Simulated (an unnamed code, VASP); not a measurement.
# Fe in VASP and in the unnamed code

```
Fe
1.0
     2.55376    0.00000    0.00000
    -1.27688    2.21162    0.00000
     0.00000    0.00000    8.34057
Fe
4
Cartesian
  0.0000 0.0000 0.0000
  0.0000 0.0000 4.1703
  0.0000 1.4744 2.0851
  1.2769 0.7372 6.2554
```

Alike in both runs: task relaxation of cell and atoms; functional LDA; k mesh 14 × 14 × 4; occupations fermi-dirac, width 0.1 eV; no spin polarisation.

|  | VASP | unnamed code |
| --- | --- | --- |
| version | VASP 6.6.1 | unnamed code |
| potentials or method | VASP PAW LDA potentials, release 64 (Fe), cutoff 600 eV | plane waves (420 eV) with PAW, scalar-relativistic |
| valence electrons in the cell | 32 | 64 |

```tsv
	VASP	unnamed code	unnamed code less VASP
relaxed volume (Å³/atom)	9.59	9.60	+0.010
relaxed cell length with the largest relative difference (Å)	7.712	7.715	+0.0036
```

The unnamed code warns that its potentials were made for another functional, while VASP's fit it. LDA's correlation is that of Perdew and Zunger in VASP and of Perdew and Wang (1992) in the unnamed code. VASP's potentials hold 32 valence electrons a cell and the unnamed code's 64, so a difference there can come from the potentials and not from the codes.

Noted on VASP's run: the volume moved by over 15 %; too few bands were computed for a metal, which may touch its energy and stress.

A second look at the settings:

The output of the VASP run above holds a warning:

```
Your highest band is occupied at some k-points! Unless you are
performing a calculation for an insulator or semiconductor, without
unoccupied bands, you have included TOO FEW BANDS!! Please increase
the parameter NBANDS in file INCAR to ensure that the highest band
is unoccupied at all k-points. It is always recommended to include
a few unoccupied bands to accelerate the convergence of
molecular-dynamics runs (even for insulators or semiconductors),
since the presence of unoccupied bands improves wavefunction
prediction and helps to suppress 'band-crossings'.
```

With 20 bands the highest one wasn't always empty. A run without an empty band can't tell whether further states should be occupied, and if they should, its results are off.

The run was repeated with this line in the INCAR, all else as before:

```
NBANDS = 28
```

The warning no longer appears.

|  | first run | second run |
| --- | --- | --- |
| relaxed volume per atom (Å³) | 9.59 | 9.59 |
| relaxed length of the third cell vector (Å) | 7.712 | 7.711 |

Here the values hardly move, which could only be known by checking.

Both runs used VASP 6.6.1, the later one in a build with local bug fixes.
